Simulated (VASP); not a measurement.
# Ba8Ti8NO24 (a cell with a defect) in VASP: single point with PBE

Aim: the single point of Ba8Ti8NO24 (a cell with a defect) with PBE.

Everything below comes from runs of VASP 6.6.1. Logs are shortened: lines on timing, memory, paths and dates and some standing lists are left out, and cuts for length are marked.

## 1. The cell of the first run

The cell holds a defect, 41 atoms: a = 7.981 Å, b = 7.981 Å, c = 8.046 Å, α = 90.00°, β = 90.00°, γ = 90.00°.

## 2. Single point, PBE, collinear spin, ferromagnetic start

The input, INCAR:

```
SYSTEM = Ba8Ti8NO24
PREC     = Accurate       ! precision mode
ENCUT    = 1000           ! plane-wave cutoff, eV
EDIFF    = 1E-6           ! SCF threshold, eV
ISMEAR   = -1             ! smearing method
SIGMA    = 0.02           ! smearing width, eV
LREAL    = Auto         
LASPH    = .TRUE.         ! aspherical terms in the spheres
NELM     = 200            ! most SCF steps
ALGO     = Normal         ! electronic algorithm
ISIF     = 2              ! what is computed and relaxed
LWAVE    = .FALSE.        ! write WAVECAR
LCHARG   = .FALSE.        ! write CHGCAR
ISPIN    = 2              ! spin polarisation
MAGMOM   = 0 0 0 0 0 0 0 0 0 0 0 0 0 0 0 0 0 0 0 0 0 0 0 0 0 0 0 0 0 0 0 0 0 0 0 0 0 0 0 0 1 ! initial moments
LORBIT   = 11             ! projections on sites
LMAXMIX  = 4              ! l up to which the mixer works
GGA      = PE             ! functional
NBANDS   = 192            ! bands
GGA_COMPAT= .FALSE.
```

The input, KPOINTS:

```
regular mesh
0
G
  1 1 1
  0 0 0
```

The input, POSCAR:

```
Ba8Ti8NO24
1.0
    7.9809600000      0.0000000000      0.0000000000
    0.0000000000      7.9809600000      0.0000000000
    0.0000000000      0.0000000000      8.0460600000
Ba Ti O N
8 8 24 1
Direct
   -0.0097246583     -0.0082606266     -0.0085218522
   -0.0020854856     -0.0042477135      0.5015262489
   -0.0032215827      0.4942127806     -0.0134860546
    0.0120458690      0.4884815452      0.5107477476
    0.4968495331     -0.0088760735     -0.0052942948
    0.4908879232     -0.0046979983      0.4969589532
    0.4926240752      0.4949980992     -0.0071560328
    0.4757570988      0.4924846048      0.5040241157
    0.2323458296      0.2305447825      0.2530445176
    0.2387912144      0.2297321490      0.7630174243
    0.2284618349      0.7333713319      0.2548246325
    0.2368987995      0.7371114270      0.7620288845
    0.7360954271      0.2258723969      0.2550176896
    0.7317642298      0.2357115866      0.7537832057
    0.7359711984      0.7540165756      0.2569675856
    0.7307174201      0.7358895119      0.7437293193
    0.2541412611      0.2548969148      0.4784054310
    0.2570767334      0.0034376332      0.2324419903
    0.0068954108      0.2576651258      0.2301283365
    0.2599871972      0.2525806562      0.9861463707
    0.2595062865      0.0043257840      0.7328579477
    0.0135385538      0.2542857228      0.7361585429
    0.2554322520      0.7537275500      0.4777955996
    0.2587905691      0.5079001146      0.2290215019
    0.0008304118      0.7476440841      0.2287684675
    0.2548548553      0.7596772520      0.9850419814
    0.2562946410      0.5066744008      0.7416809042
    0.0127684372      0.7575832424      0.7304866338
    0.7643358571      0.2374094835      0.4801610452
    0.7546700569     -0.0003934680      0.2202552169
    0.5100407567      0.2573525941      0.2350078794
    0.7587028399      0.2545844161      0.9777493891
    0.7598733027      0.0115707821      0.7427441703
    0.5032301906      0.2561476841      0.7310236641
    0.7521126491      0.7971848513      0.4944658048
    0.7453419748      0.5367208283      0.3582766909
    0.5118911006      0.7507466158      0.2263183455
    0.7562065572      0.7577702877      0.9692934345
    0.7596331478      0.5065414879      0.7242633509
    0.5015476398      0.7567590862      0.7311637853
    0.7549638909      0.4914453908      1.2020841255
```

Potentials or basis: VASP PAW PBE potentials, release 64 (Ba_sv, Ti_sv, O_h, N_h).

Command:

```
$ cat potpaw_PBE.64/Ba_sv/POTCAR potpaw_PBE.64/Ti_sv/POTCAR potpaw_PBE.64/O_h/POTCAR potpaw_PBE.64/N_h/POTCAR > POTCAR
$ mpirun -np 1 vasp_gam > vasp.out
```

OUTCAR:

```text
SYSTEM = Ba8Ti8NO24
   PREC = Accurate
   ENCUT = 1000
   EDIFF = 1E-6
   ISMEAR = -1
   LREAL = Auto
   LASPH = .TRUE.
   NELM = 200
   ISIF = 2
   ISPIN = 2
   LORBIT = 11
   GGA = PE

 ion  position               nearest neighbor table
   1  0.990  0.992  0.991-  30 2.63  38 2.65  33 2.72  25 2.73  32 2.80  26 2.81  28 2.82  19 2.87
                            18 2.88  22 2.94  21 2.99  20 2.99  10 3.30  12 3.38  14 3.42   9 3.43
   2  0.998  0.996  0.502-  35 2.52  28 2.65  29 2.69  33 2.72  21 2.80  22 2.80  23 2.83  17 2.91
                            25 2.96  30 2.98  18 2.99  19 3.02   9 3.32  10 3.41  13 3.42  11 3.42
   3  0.997  0.494  0.987-  41 2.59  32 2.70  19 2.72  22 2.78  25 2.81  39 2.84  38 2.85  20 2.85
                            27 2.86  24 2.86  28 2.95  26 2.95  12 3.27  10 3.38  11 3.42  16 3.47
   4  0.012  0.488  0.511-  36 2.49  22 2.60  39 2.65  27 2.70  17 2.70  28 2.78  29 2.83  23 2.89
                            19 2.91  24 3.01  25 3.07  11 3.32  12 3.35   9 3.41  10 3.41  16 3.53
   5  0.497  0.991  0.995-  26 2.67  37 2.68  18 2.71  30 2.74  38 2.79  20 2.82  40 2.83  21 2.84
                            31 2.87  33 2.92  32 2.97  34 3.00  14 3.33  10 3.37  13 3.40  15 3.42
   6  0.491  0.995  0.497-  35 2.62  21 2.65  40 2.68  23 2.70  17 2.81  34 2.81  18 2.83  29 2.92
                            33 2.92  37 2.93  31 2.97  30 3.06  13 3.32  15 3.36   9 3.41  14 3.41
   7  0.493  0.495  0.993-  24 2.67  20 2.68  41 2.69  31 2.72  27 2.77  37 2.78  26 2.84  34 2.84
                            32 2.86  40 2.97  38 2.98  39 3.04  16 3.37  12 3.37  14 3.41  10 3.46
   8  0.476  0.492  0.504-  36 2.48  27 2.60  17 2.60  34 2.63  23 2.74  40 2.80  24 2.81  31 2.88
                            39 2.88  37 3.05  29 3.08  11 3.41  16 3.41  12 3.43   9 3.50  10 3.51
   9  0.232  0.231  0.253-  19 1.82  18 1.83  17 1.83  20 2.17   2 3.32   4 3.41   6 3.41   1 3.43
                             8 3.50   5 3.53   3 3.54   7 3.63
  10  0.239  0.230  0.763-  20 1.81  22 1.82  21 1.82  34 2.14  27 2.22   1 3.30   5 3.37   3 3.38
                             2 3.41   4 3.41   7 3.46   6 3.48   8 3.51
  11  0.228  0.733  0.255-  23 1.81  24 1.83  25 1.83  18 2.17  26 2.19   4 3.32   8 3.41   2 3.42
                             3 3.42   1 3.52   7 3.54   6 3.54   5 3.63
  12  0.237  0.737  0.762-  26 1.81  28 1.81  27 1.85  40 2.13  21 2.15   3 3.27   4 3.35   7 3.37
                             1 3.38   8 3.43   5 3.45   2 3.51   6 3.59
  13  0.736  0.226  0.255-  29 1.83  31 1.83  30 1.83  41 2.17  19 2.19   6 3.32   5 3.40   2 3.42
                             1 3.48   7 3.58   8 3.59   4 3.67   3 3.69
  14  0.732  0.236  0.754-  33 1.81  32 1.82  34 1.84  39 2.19  29 2.22   5 3.33   7 3.41   6 3.41
                             1 3.42   3 3.50   2 3.51   8 3.52   4 3.59
  15  0.736  0.754  0.257-  37 1.81  36 1.92  35 1.95  30 1.99  25 2.13  41 2.15   6 3.36   5 3.42
                             2 3.46   1 3.50   7 3.54   8 3.55   3 3.66   4 3.68
  16  0.731  0.736  0.744-  38 1.83  40 1.84  39 1.85  35 2.07  33 2.21   7 3.37   8 3.41   5 3.42
                             6 3.45   3 3.47   1 3.53   4 3.53   2 3.56
  17  0.254  0.255  0.478-   9 1.83   8 2.60   4 2.70   6 2.81   2 2.91
  18  0.257  0.003  0.232-   9 1.83  11 2.17   5 2.71   6 2.83   1 2.88   2 2.99
  19  0.007  0.258  0.230-   9 1.82  13 2.19   3 2.72   1 2.87   4 2.91   2 3.02
  20  0.260  0.253  0.986-  10 1.81   9 2.17   7 2.68   5 2.82   3 2.85   1 2.99
  21  0.260  0.004  0.733-  10 1.82  12 2.15   6 2.65   2 2.80   5 2.84   1 2.99
[... 289 lines left out ...]
      6     -51.6311      1.00000
[... 166 lines left out ...]
    173       8.2980      0.00000
    174       8.3770      0.00000
 Fermi energy:         5.3410557387

 spin component 2

 k-point     1 :       0.0000    0.0000    0.0000
  band No.  band energies     occupation
      1     -51.7745      1.00000
      2     -51.7575      1.00000
      3     -51.7558      1.00000
      4     -51.7279      1.00000
      5     -51.6635      1.00000
      6     -51.6509      1.00000
[... 166 lines left out ...]
    173       8.3064      0.00000
    174       8.3762      0.00000
 [bands above 174 left out]

------------------------ aborting loop because EDIFF is reached ----------------------------------------

  FORCE on cell =-STRESS in cart. coord.  units (eV):
  Direction    XX          YY          ZZ          XY          YZ          ZX
  --------------------------------------------------------------------------------------
  -------------------------------------------------------------------------------------
  Total       46.2482853     45.9202428     43.8531903      1.8833246     -0.9722973     -3.1458405
  in kB      144.5814855    143.5559583    137.0939344      5.8876533     -3.0395977     -9.8345332
  external PRESSURE =     141.7437927 kB  Pullay stress =       0.0000000 kB

 VOLUME and BASIS-vectors are now :
 -----------------------------------------------------------------------------
  energy-cutoff  :     1000.00
  volume of cell :      512.50
      direct lattice vectors                 reciprocal lattice vectors
     7.980960000  0.000000000  0.000000000     0.125298210  0.000000000  0.000000000
     0.000000000  7.980960000  0.000000000     0.000000000  0.125298210  0.000000000
     0.000000000  0.000000000  8.046060000     0.000000000  0.000000000  0.124284432

 POSITION                                       TOTAL-FORCE (eV/Angst)
 -----------------------------------------------------------------------------------
      7.90335      7.91503      7.97749         0.181239      0.035172     -0.039586
      7.96432      7.94706      4.03531         0.118431      0.076702     -0.115925
      7.95525      3.94429      7.93755         0.134123      0.034887     -0.125589
      0.09614      3.89855      4.10951         0.021225     -0.069081     -0.134183
      3.96534      7.91012      8.00346         0.002402      0.070404     -0.007049
      3.91776      7.94347      3.99856         0.062536     -0.003387     -0.167243
[... 33 lines left out ...]
      4.00283      6.03966      5.88299        -0.006361     -0.026968      0.038610
      6.02534      3.92221      1.62598        -0.006316     -0.035916      0.110746
 -----------------------------------------------------------------------------------
    total drift:                               -0.073001     -0.083354     -0.292913

  FREE ENERGIE OF THE ION-ELECTRON SYSTEM (eV)
  ---------------------------------------------------
  free  energy   TOTEN  =      -321.1698654914 eV

  energy  without entropy=     -321.1698654914  energy(sigma->0) =     -321.16986549

 total charge

# of ion       s       p       d       tot
------------------------------------------
    1        2.013   5.656   0.343   8.012
    2        2.015   5.654   0.362   8.031
    3        2.013   5.653   0.346   8.012
    4        2.016   5.659   0.372   8.046
    5        2.012   5.656   0.339   8.008
    6        2.013   5.655   0.351   8.019
[... 33 lines left out ...]
   40        1.041   2.343   0.000   3.383
   41        0.761   1.455   0.000   2.216
--------------------------------------------------
tot         59.720 153.235  17.989 230.943

 magnetization (x)

# of ion       s       p       d       tot
------------------------------------------
    1       -0.000  -0.000   0.000  -0.000
    2        0.000   0.000   0.000   0.000
    3        0.002   0.007   0.016   0.024
    4        0.001   0.002   0.008   0.011
    5       -0.000   0.000  -0.000  -0.000
    6        0.000   0.000   0.000   0.000
[... 33 lines left out ...]
   40        0.000   0.001   0.000   0.001
   41        0.011   0.289   0.000   0.301
--------------------------------------------------
tot          0.020   0.508   0.009   0.538
```

It took 25 min on 1 thread of Intel Xeon Platinum 8259CL at 2.50GHz (Skylake/Cascade Lake), shared host; peak memory 1.6 GiB.

Results:

```yaml
Free_energy: -321.1699 eV
Pressure: 14.2 GPa
Largest_force: 0.249 eV/Å
Band_gap_on_the_k_mesh: 1.37 eV
Net_moment: 1.00 μB per cell
Site_moments: Ba -0.00, +0.00, +0.02, +0.01 (equal values listed once); Ti -0.00, +0.00, -0.01, -0.02 (equal values listed once); O -0.00, +0.01, +0.00, +0.02, +0.14 (equal values listed once); N +0.30 μB
Valence_electrons_inside_the_program's_atomic_spheres: Ba 8.01, 8.03, 8.05, 8.02 (equal values listed once); Ti 10.41, 10.45, 10.42, 10.44, 10.43, 10.39 (equal values listed once); O 3.38, 3.40, 3.37, 3.42 (equal values listed once); N 2.22
```

Forces in eV/Å, atoms in the order of the input:
```
Ba   0.181  0.035 -0.040
Ba   0.118  0.077 -0.116
Ba   0.134  0.035 -0.126
Ba   0.021 -0.069 -0.134
Ba   0.002  0.070 -0.007
Ba   0.063 -0.003 -0.167
Ba   0.109  0.076 -0.117
Ba  -0.229  0.092  0.036
Ti   0.045  0.042 -0.016
Ti   0.033  0.041 -0.040
Ti   0.039  0.048 -0.036
Ti   0.039  0.018 -0.019
Ti   0.043  0.056 -0.018
Ti   0.023  0.048 -0.040
Ti   0.042  0.023 -0.006
Ti   0.014  0.032 -0.013
O   -0.027 -0.050  0.014
O   -0.017 -0.039  0.028
O   -0.043 -0.009  0.030
O   -0.026 -0.021  0.039
O   -0.028 -0.034  0.045
O   -0.047 -0.047  0.048
O   -0.025 -0.008  0.036
O   -0.032 -0.029  0.034
O   -0.026 -0.007  0.050
O   -0.027 -0.029  0.045
O   -0.029 -0.004  0.082
O   -0.043 -0.024  0.035
O   -0.053  0.047  0.013
O   -0.013 -0.007  0.062
O   -0.023 -0.013  0.030
O   -0.037 -0.006  0.047
O   -0.041 -0.030 -0.002
O   -0.007 -0.038  0.045
O   -0.022 -0.131  0.012
O    0.009  0.001 -0.103
O   -0.039 -0.014  0.058
O   -0.024 -0.047  0.030
O   -0.044 -0.017  0.031
O   -0.006 -0.027  0.039
N   -0.006 -0.036  0.111
```

Levels at points of the mesh, in eV from the valence-band top:
Spin up:
| k point | band 160 | band 161 | band 162 | band 163 | band 164 | band 165 | band 166 | band 167 |
| --- | --- | --- | --- | --- | --- | --- | --- | --- |
| (0.00, 0.00, 0.00) | -0.63 | -0.56 | -0.15 | 0.00 | 2.44 | 2.60 | 2.67 | 2.83 |
Spin down:
```
           k point  band 158  band 159  band 160  band 161  band 162  band 163  band 164  band 165  band 166  band 167
(0.00, 0.00, 0.00)     -0.66     -0.63     -0.60     -0.55     -0.02      1.37      2.44      2.61      2.68      2.83
```

Caveat: the k points lie up to 0.79 Å⁻¹ apart; spin-orbit coupling is left out, which moves the levels of the heavy elements.

Checking the settings:

There is a fault in the input of the VASP run above. LREAL = Auto evaluates the projectors on a real-space grid. That approximation is meant to save time in large cells, and LREAL = .FALSE. avoids its error.

So the calculation was run again with this line in the INCAR, all else as before:

```
LREAL = .FALSE.
```

|  | first run | second run |
| --- | --- | --- |
| energy per atom, σ → 0 (eV) | -7.8334 | -7.8303 |
| pressure (GPa) | 14.17 | 14.79 |
| gap on the k mesh (eV) | 1.37 | 1.37 |
| size of the cell's net moment (μB) | 1.00 | 1.00 |
| largest force on an atom (eV/Å) | 0.249 | 0.169 |

With the change the pressure rises by 0.62 GPa and the largest force falls by 0.080 eV/Å. As far as this setting goes, the second run's values are the better ones. The other settings and the input cell are as before, and weren't tested.

Both runs used VASP 6.6.1, the later one in a build with local bug fixes that don't change this comparison. The second took 39 min on one core of an Intel Xeon Platinum 8375C, on a shared host.
